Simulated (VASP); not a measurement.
The system is ZrTaS3.

```
Zr Ta S
1.0
     4.48125    0.00000    0.00000
     0.00000    4.48125    0.00000
     0.00000    0.00000    4.48125
Zr Ta S
1 1 3
Direct
  0.00000 0.00000 0.00000
  0.50000 0.50000 0.50000
  0.50000 0.00000 0.00000
  0.00000 0.50000 0.00000
  0.00000 0.00000 0.50000
```

The cell was generated, and may not be a known phase.

```yaml
Program: VASP 6.6.1
Task: relaxation of cell and atoms
Functional: PBE
Potentials_or_basis: VASP PAW PBE potentials, release 64 (Zr_sv, Ta_pv, S)
Cutoff: 600 eV
k_mesh: 4 × 4 × 4
Occupations: gaussian, width 0.1 eV
Spin: collinear spin
Starting_moments: "[0.0, 1.0, 0.0, 0.0, 0.0] μB"
```

At the start: pressure 30.9 GPa; volume 18.00 Å³/atom.

Q: How do energy, volume and symmetry change on relaxing?

A: Over 4 steps the energy falls by 465.2 meV/atom and the volume is 23.39 Å³/atom (+30.0 %); space group Pm-3m (No. 221, to 0.1 Å) before and after; moment 2.67 μB per cell.

Step by step:
| step | energy change (eV) | largest force (eV/Å) | pressure (GPa) | volume (Å³) |
| --- | --- | --- | --- | --- |
| 1 | 0.0000 | 0.0000 | 30.87 | 89.99 |
| 2 | -1.3183 | 0.0000 | -10.23 | 143.14 |
| 3 | -2.3194 | 0.0000 | -1.18 | 118.44 |
| 4 | -2.3262 | 0.0000 | -0.24 | 116.95 |

Final structure:
```cif
data_structure
_symmetry_space_group_name_H-M 'P 1'
_symmetry_Int_Tables_number 1
_cell_length_a 4.8903
_cell_length_b 4.8903
_cell_length_c 4.8903
_cell_angle_alpha 90.000
_cell_angle_beta 90.000
_cell_angle_gamma 90.000
_cell_volume 116.95
loop_
_atom_site_label
_atom_site_type_symbol
_atom_site_fract_x
_atom_site_fract_y
_atom_site_fract_z
_atom_site_occupancy
Zr1 Zr 0.00000 0.00000 0.00000 1
Ta1 Ta 0.50000 0.50000 0.50000 1
S1 S 0.50000 0.00000 0.00000 1
S2 S 0.00000 0.50000 0.00000 1
S3 S 0.00000 0.00000 0.50000 1
```

Caveat: the volume moved by over 15 % at a fixed basis, so the end points are rough; the highest band isn't always empty, so the run may have too few bands.

Timing: the PBE cell relaxation behind this (5 atoms in its input) took 5.2 min (wall time) on one MPI rank of AMD EPYC 7R13. Launch command: `mpirun -np 1 vasp_std > vasp.out`. The host was shared with other jobs.

A second look at the settings:

The output of the VASP run above holds a warning:

```
Your highest band is occupied at some k-points! Unless you are
performing a calculation for an insulator or semiconductor, without
unoccupied bands, you have included TOO FEW BANDS!! Please increase
the parameter NBANDS in file INCAR to ensure that the highest band
is unoccupied at all k-points. It is always recommended to include
a few unoccupied bands to accelerate the convergence of
molecular-dynamics runs (even for insulators or semiconductors),
since the presence of unoccupied bands improves wavefunction
prediction and helps to suppress 'band-crossings'.
```

With 25 bands the highest one wasn't always empty. A run without an empty band can't tell whether further states should be occupied, and if they should, its results are off.

So the calculation was run again with this line in the INCAR, and nothing else changed:

```
NBANDS = 35
```

The warning no longer appears.

|  | first run | second run |
| --- | --- | --- |
| energy per atom, σ → 0 (eV) | -6.3584 | -6.2531 |
| relaxed volume per atom (Å³) | 23.39 | 22.65 |
| relaxed length of the first cell vector (Å) | 4.890 | 4.838 |
| size of the cell's net moment (μB) | 2.67 | 0.00 |

With the change the net moment falls by 2.67 μB and the energy per atom rises by 0.1053 eV. The two runs also end with different moments, so these changes include that of the magnetic state. The second has the higher free energy, so it isn't the ground state, and its values don't replace the first's.

Both runs used VASP 6.6.1, the later one in a build with local bug fixes that don't change this comparison. The second took 196 s on one core of an Intel Xeon 6975P-C, on a shared host.
